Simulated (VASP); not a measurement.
# The low-index faces of Ir

Aim: compare the low-index faces of Ir at one level of theory.

Program: VASP 6.6.1. Level of theory: PBE; plane waves and PAW (Ir). Results are calculated unless marked as measured.

## 1. Starting point

The structure is cubic, space group Fm-3m (No. 225). The conventional cell has a = 3.840 Å, b = 3.840 Å, c = 3.840 Å, α = 90.00°, β = 90.00°, γ = 90.00°. Nearest to Ir lie 12 Ir at 2.72 Å.

## 2. The bulk reference, job relaxation, k-mesh 17×17×17

The bulk crystal is relaxed first, so that the slabs are cut at this functional's lattice.

Input file INCAR:

```
SYSTEM = Ir
PREC = Accurate
ENCUT = 420
EDIFF = 1E-06
NELM = 120
ISMEAR = 1
SIGMA = 0.15
LREAL = .FALSE.
ALGO = Normal
GGA = PE
NBANDS = 10
LASPH = .TRUE.
LORBIT = 11
LWAVE = .FALSE.
LCHARG = .FALSE.
KPAR = 4
IBRION = 2
NSW = 30
ISIF = 3
EDIFFG = -0.01
POTIM = 0.4
```

Input file POSCAR:

```
Ir
1.0
    0.0000000000      1.9200000000      1.9200000000
    1.9200000000      0.0000000000      1.9200000000
    1.9200000000      1.9200000000      0.0000000000
Ir
1
Direct
    0.0000000000      0.0000000000      0.0000000000
```

Input file KPOINTS:

```
Automatic mesh
0
Gamma
17 17 17
0 0 0
```

PAW data sets: Ir (PBE family, release 64).

The run is started by

```
> mpirun -np 4 vasp_std
```

Output:

```text
[banner, memory and clock lines left out]
running    4 mpi-ranks, on    1 nodes
 distrk:  each k-point on    1 cores,    4 groups
 distr:  one band on    1 cores,    1 groups

 POSCAR found type information on POSCAR Ir
 POSCAR found :  1 types and       1 ions
 LDA part: xc-table for (Slater+PW92), standard interpolation
 POSCAR, INCAR and KPOINTS ok, starting setup
 FFT: planning ... GRIDC
 FFT: planning ... GRID_SOFT
 FFT: planning ... GRID
 WAVECAR not read
 entering main loop
       N       E                     dE             d eps       ncg     rms          rms(c)
DAV:   1     0.403410563167E+02    0.40341E+02   -0.38730E+03  3396   0.684E+02
DAV:   2    -0.865801972814E+01   -0.48999E+02   -0.46621E+02  3424   0.179E+02
DAV:   3    -0.939226226990E+01   -0.73424E+00   -0.73179E+00  3824   0.261E+01
DAV:   4    -0.939879891918E+01   -0.65366E-02   -0.65356E-02  3716   0.237E+00
DAV:   5    -0.939893033342E+01   -0.13141E-03   -0.13141E-03  3770   0.315E-01    0.152E+01
DAV:   6    -0.893440057131E+01    0.46453E+00   -0.80094E-01  3660   0.109E+01    0.623E+00
DAV:   7    -0.884630932382E+01    0.88091E-01   -0.26850E-01  3904   0.582E+00    0.148E+00
DAV:   8    -0.884415884706E+01    0.21505E-02   -0.21295E-03  3562   0.470E-01    0.118E+00
DAV:   9    -0.884012303454E+01    0.40358E-02   -0.25711E-03  3714   0.698E-01    0.306E-02
DAV:  10    -0.884012341487E+01   -0.38033E-06   -0.18655E-05  4666   0.445E-02    0.283E-02
DAV:  11    -0.884012491797E+01   -0.15031E-05   -0.13348E-06  3028   0.124E-02    0.212E-03
DAV:  12    -0.884012486923E+01    0.48740E-07   -0.27634E-08  1778   0.165E-03
   1 F= -.88401249E+01 E0= -.88400894E+01  d E =-.884012E+01
 curvature:   0.00 expect dE= 0.000E+00 dE for cont linesearch  0.000E+00
 trial: gam= 0.00000 g(F)=  0.000E+00 g(S)=  0.794E-01 ort = 0.000E+00 (trialstep = 0.100E+01)
 search vector abs. value=  0.794E-01
 bond charge predicted
       N       E                     dE             d eps       ncg     rms          rms(c)
DAV:   1    -0.925467093996E+01   -0.41455E+00   -0.14978E+01  3578   0.535E+01    0.450E+00
DAV:   2    -0.881436370901E+01    0.44031E+00   -0.12307E+00  3614   0.128E+01    0.264E+00
DAV:   3    -0.877970269938E+01    0.34661E-01   -0.13355E-01  4284   0.369E+00    0.137E+00
DAV:   4    -0.877954316094E+01    0.15954E-03   -0.32174E-03  3730   0.374E-01    0.391E-01
DAV:   5    -0.877973537541E+01   -0.19221E-03   -0.40288E-04  3990   0.160E-01    0.398E-02
DAV:   6    -0.877975933277E+01   -0.23957E-04   -0.10942E-05  3980   0.191E-02    0.199E-03
DAV:   7    -0.877975922445E+01    0.10833E-06   -0.21016E-07  1896   0.568E-03
   2 F= -.87797592E+01 E0= -.87798136E+01  d E =0.603656E-01
[...]
3 F= -.88503450E+01 E0= -.88503265E+01  d E =-.102202E-01
 curvature:  -0.15 expect dE=-0.678E-05 dE for cont linesearch -0.678E-05
 ZBRENT: interpolating
 opt :   0.2639  next Energy=    -8.850351 (dE=-0.102E-01)
 bond charge predicted
       N       E                     dE             d eps       ncg     rms          rms(c)
DAV:   1    -0.885037035737E+01   -0.25983E-04   -0.60600E-04  3600   0.345E-01    0.374E-02
DAV:   2    -0.885035391131E+01    0.16446E-04   -0.38675E-05  3628   0.749E-02    0.132E-02
DAV:   3    -0.885035259853E+01    0.13128E-05   -0.69070E-06  3118   0.281E-02    0.466E-03
DAV:   4    -0.885035288461E+01   -0.28608E-06   -0.19681E-07  1694   0.429E-03
   4 F= -.88503529E+01 E0= -.88503339E+01  d E =-.102280E-01
 curvature:  -0.13 expect dE=-0.897E-07 dE for cont linesearch -0.897E-07
 trial: gam= 0.00000 g(F)=  0.181E-70 g(S)=  0.679E-06 ort =-0.232E-03 (trialstep = 0.853E+00)
 search vector abs. value=  0.680E-06
 reached required accuracy - stopping structural energy minimisation
```

It took 7.4 s on 4 MPI ranks of Intel Xeon 6975P-C (Granite Rapids), shared host; peak memory 0.55 GiB.

Lines that name or quote the potential files are left out of all logs, and their timing lines are given in words.

OUTCAR, selected parts (step 2):

```text
ion  position               nearest neighbor table
   1  0.000  0.000  0.000-

  LATTYP: Found a face centered cubic cell.
 ALAT       =     3.8400000000

 Subroutine GETGRP returns: Found 48 space group operations
 (whereof 48 operations were pure point group operations)

The static configuration has the point symmetry O_h .

 Found    165 irreducible k-points:

   k-points           NKPTS =    165   k-points in BZ     NKDIM =    165   number of bands    NBANDS=     10

   dimension x,y,z NGX =    18 NGY =   18 NGZ =   18
   dimension x,y,z NGXF=    36 NGYF=   36 NGZF=   36

   ENCUT  =  420.0 eV  30.87 Ry    5.56 a.u.   4.54  4.54  4.54*2*pi/ulx,y,z

   NELECT =       9.0000    total number of electrons

 k-points in reciprocal lattice and weights: Automatic mesh
   0.00000000  0.00000000  0.00000000       0.000
   0.05882353  0.00000000  0.00000000       0.002
   0.11764706  0.00000000  0.00000000       0.002
   0.17647059  0.00000000  0.00000000       0.002
   0.23529412  0.00000000  0.00000000       0.002
   0.29411765  0.00000000  0.00000000       0.002
   0.35294118  0.00000000  0.00000000       0.002
   0.41176471  0.00000000  0.00000000       0.002
   0.47058824  0.00000000  0.00000000       0.002
[...]
-0.29411765  0.47058824  0.17647059       0.005
  -0.29411765  0.47058824  0.23529412       0.005

 average (electrostatic) potential at core
       1 -49.0893

 E-fermi :   9.8520

 k-point     1 :       0.0000    0.0000    0.0000
  band No.  band energies     occupation
    ...
      2       6.2262      2.00000
      3       6.2262      2.00000
      4       6.2262      2.00000
      5       8.8049      2.00000
      6       8.8049      2.00000
      7      24.3389      0.00000
      8      29.7701      0.00000
      9      29.7701      0.00000
     10      29.7701      0.00000

 k-point     2 :       0.0588    0.0000    0.0000
  band No.  band energies     occupation
    ...
      2       6.1473      2.00000
      3       6.2908      2.00000
      4       6.2908      2.00000
      5       8.7639      2.00000
      6       8.7639      2.00000
      7      24.5949      0.00000
      8      28.9571      0.00000
      9      30.0137      0.00000
     10      30.0137      0.00000

 k-point     3 :       0.1176    0.0000    0.0000
  band No.  band energies     occupation
    ...
      2       5.9487      2.00000
      3       6.4568      2.00000
      4       6.4568      2.00000
      5       8.6792      2.00000
      6       8.6792      2.00000
      7      25.2886      0.00000
      8      27.4011      0.00000
      9      30.7185      0.00000
     10      30.7185      0.00000

  Total       -0.0024224     -0.0024224     -0.0024224     -0.0000000      0.0000000      0.0000000
  in kB       -0.2673544     -0.2673544     -0.2673544     -0.0000000      0.0000000      0.0000000
  external PRESSURE =      -0.2673544 kB  Pullay stress =       0.0000000 kB

  energy-cutoff  :      420.00
  volume of cell :       14.52
      direct lattice vectors                 reciprocal lattice vectors
    -0.000000000  1.936195923  1.936195923    -0.258238329  0.258238329  0.258238329
     1.936195923  0.000000000  1.936195923     0.258238329 -0.258238329  0.258238329
     1.936195923  1.936195923  0.000000000     0.258238329  0.258238329 -0.258238329

 POSITION                                       TOTAL-FORCE (eV/Angst)
 -----------------------------------------------------------------------------------
      0.00000      0.00000      0.00000         0.000000      0.000000      0.000000
 -----------------------------------------------------------------------------------
    total drift:                               -0.000000      0.000000      0.000000

  FREE ENERGIE OF THE ION-ELECTRON SYSTEM (eV)
  ---------------------------------------------------
  free  energy   TOTEN  =        -8.8503528846 eV

  energy  without entropy=       -8.8502958910  energy(sigma->0) =       -8.85033389

 reached required accuracy - stopping structural energy minimisation

 total charge
# of ion       s       p       d       tot
------------------------------------------
    1        0.660   0.707   6.941   8.309

[... 3 further parts left out ...]
```

This run has no spin polarisation. Its electron count is odd, so without a moment it is a metal by construction. The run keeps the 48 symmetry operations of its start, so it cannot find a distortion of lower symmetry.

Step by step:

| step | energy less that of the first step (eV) | largest force (eV/Å) | pressure (GPa) | volume (Å³) |
| --- | --- | --- | --- | --- |
| 1 | 0.0000 | 0.0000 | 9.37 | 14.16 |
| 2 | 0.0604 | 0.0000 | -20.21 | 15.56 |
| 3 | -0.0102 | 0.0000 | -0.22 | 14.53 |
| 4 | -0.0102 | 0.0000 | -0.03 | 14.52 |

```csv
"conventional cell, symmetrised",before,after,change
a (Å),3.840,3.872,+0.8 %
b (Å),3.840,3.872,+0.8 %
c (Å),3.840,3.872,+0.8 %
volume (Å³/atom),14.16,14.52,+2.6 %
```

The relaxed structure:

```
Ir
1.0
     0.00000    1.93620    1.93620
     1.93620    0.00000    1.93620
     1.93620    1.93620    0.00000
Ir
1
Direct
  0.00000 0.00000 0.00000
```

This step gave:

```
electronic cycles                               : 30
electrons                                       : 9
free energy (TOTEN)                             : -8.850 eV
Fermi energy                                    : 9.852 eV
labelled metallic, from the levels on this mesh : yes
```

The run ended after 4 ionic steps, 0.010 eV below its first step, once forces and stress met EDIFFG = -0.01.

Energy at zero smearing: -8.85033 eV.

## 3. The bulk reference, job self-consistent run, k-mesh 21×21×21

Input file INCAR:

```
SYSTEM = Ir
PREC = Normal
ENCUT = 320
EDIFF = 1E-06
NELM = 120
ISMEAR = 1
SIGMA = 0.15
LREAL = .FALSE.
ALGO = Fast
GGA = PE
NBANDS = 10
LASPH = .TRUE.
LORBIT = 11
LWAVE = .FALSE.
LCHARG = .FALSE.
KPAR = 4
```

Input file POSCAR:

```
Ir
1.0
    0.0000000000      1.9361959225      1.9361959225
    1.9361959225      0.0000000000      1.9361959225
    1.9361959225      1.9361959225      0.0000000000
Ir
1
Direct
    0.0000000000      0.0000000000      0.0000000000
```

Input file KPOINTS:

```
Automatic mesh
0
Gamma
21 21 21
0 0 0
```

The run is started by

```
> mpirun -np 4 vasp_std
```

Output:

```text
[... set-up lines as in an earlier step ...]
 entering main loop
       N       E                     dE             d eps       ncg     rms          rms(c)
DAV:   1     0.283393089401E+02    0.28339E+02   -0.32485E+03  6402   0.532E+02
DAV:   2    -0.886911737962E+01   -0.37208E+02   -0.34797E+02  5978   0.155E+02
DAV:   3    -0.940836668894E+01   -0.53925E+00   -0.53755E+00  6594   0.217E+01
DAV:   4    -0.941307251281E+01   -0.47058E-02   -0.47045E-02  6490   0.194E+00
DAV:   5    -0.941316584778E+01   -0.93335E-04   -0.93333E-04  6570   0.255E-01    0.141E+01
RMM:   6    -0.893463839635E+01    0.47853E+00   -0.41157E-01  5896   0.782E+00    0.559E+00
RMM:   7    -0.885312737921E+01    0.81511E-01   -0.16591E-01  6100   0.373E+00    0.157E+00
RMM:   8    -0.885245918436E+01    0.66819E-03   -0.16809E-02  6954   0.141E+00    0.125E+00
RMM:   9    -0.885030598644E+01    0.21532E-02   -0.32992E-03  7164   0.451E-01    0.536E-01
RMM:  10    -0.884891559595E+01    0.13904E-02   -0.29134E-03  6056   0.737E-01    0.146E-01
RMM:  11    -0.884895882867E+01   -0.43233E-04   -0.19875E-04  7030   0.132E-01    0.119E-01
RMM:  12    -0.884897243584E+01   -0.13607E-04   -0.54800E-05  7070   0.519E-02    0.142E-01
RMM:  13    -0.884894974648E+01    0.22689E-04   -0.90799E-05  7272   0.104E-01    0.193E-02
RMM:  14    -0.884895046318E+01   -0.71669E-06   -0.65495E-06  6819   0.277E-02
   1 F= -.88489505E+01 E0= -.88488152E+01  d E =-.405813E-03
```

Wall time 2.6 s (4 MPI ranks); peak memory 0.45 GiB.

Parts of OUTCAR (step 3):

```text
  LATTYP: Found a face centered cubic cell.
 ALAT       =     3.8723918450

The static configuration has the point symmetry O_h .

 Found    286 irreducible k-points:

   k-points           NKPTS =    286   k-points in BZ     NKDIM =    286   number of bands    NBANDS=     10

   dimension x,y,z NGX =    12 NGY =   12 NGZ =   12
   dimension x,y,z NGXF=    24 NGYF=   24 NGZF=   24

   ENCUT  =  320.0 eV  23.52 Ry    4.85 a.u.   3.99  3.99  3.99*2*pi/ulx,y,z

   NELECT =       9.0000    total number of electrons

 E-fermi :   9.9863

 k-point     1 :       0.0000    0.0000    0.0000
  band No.  band energies     occupation
    ...
      2       6.2325      2.00000
      3       6.2325      2.00000
      4       6.2325      2.00000
      5       8.8129      2.00000
      6       8.8129      2.00000
      7      24.3365      0.00000
      8      29.7694      0.00000
      9      29.7694      0.00000
     10      29.7694      0.00000

 k-point     2 :       0.0476    0.0000    0.0000
  band No.  band energies     occupation
    ...
      2       6.1799      2.00000
      3       6.2752      2.00000
      4       6.2752      2.00000
      5       8.7851      2.00000
      6       8.7851      2.00000
      7      24.5057      0.00000
      8      29.2058      0.00000
      9      29.9296      0.00000
     10      29.9296      0.00000

  Total       -0.0690662     -0.0690662     -0.0690662     -0.0000000      0.0000000     -0.0000000
  in kB       -7.6225100     -7.6225100     -7.6225100     -0.0000000      0.0000000     -0.0000000
  external PRESSURE =      -7.6225100 kB  Pullay stress =       0.0000000 kB

  energy-cutoff  :      320.00
  volume of cell :       14.52
      direct lattice vectors                 reciprocal lattice vectors
     0.000000000  1.936195923  1.936195923    -0.258238329  0.258238329  0.258238329
     1.936195923  0.000000000  1.936195923     0.258238329 -0.258238329  0.258238329
     1.936195923  1.936195923  0.000000000     0.258238329  0.258238329 -0.258238329

 POSITION                                       TOTAL-FORCE (eV/Angst)
 -----------------------------------------------------------------------------------
      0.00000      0.00000      0.00000         0.000000      0.000000      0.000000
 -----------------------------------------------------------------------------------
    total drift:                                0.000000     -0.000000     -0.000000

  FREE ENERGIE OF THE ION-ELECTRON SYSTEM (eV)
  ---------------------------------------------------
  free  energy   TOTEN  =        -8.8489504632 eV

  energy  without entropy=       -8.8485446500  energy(sigma->0) =       -8.84881519

 total charge
# of ion       s       p       d       tot
------------------------------------------
    1        0.659   0.705   6.944   8.308

[... 2 parts as in an earlier step ...]

[... 6 further parts left out ...]
```

This step gave:

```
electronic cycles       : 14
free energy (TOTEN)     : -8.849 eV
energy at zero smearing : -8.849 eV
Fermi energy            : 9.986 eV
```

Energy at zero smearing: -8.84882 eV.

The run ends at a pressure of -0.76 GPa.

(Part 1 of 5 ends here.)

[Lines on the potential files, build, host, timing and source positions are cut from VASP's logs without a mark.]

[Logs are printed without paths, hosts, clocks, repeated set-up lines and the standing remarks that a program may print on its own settings, such as how far it seeks lower states.]

[Hosts, paths, dates, database ids (printed as entryN), source tags and the programs' standing remarks are cut or masked in the printed files.]

[Runs that stopped without an error message from VASP are left out.]

[In band tables of VASP the shares of atoms and orbitals are scaled to a sum of 1 inside the atoms' spheres.]
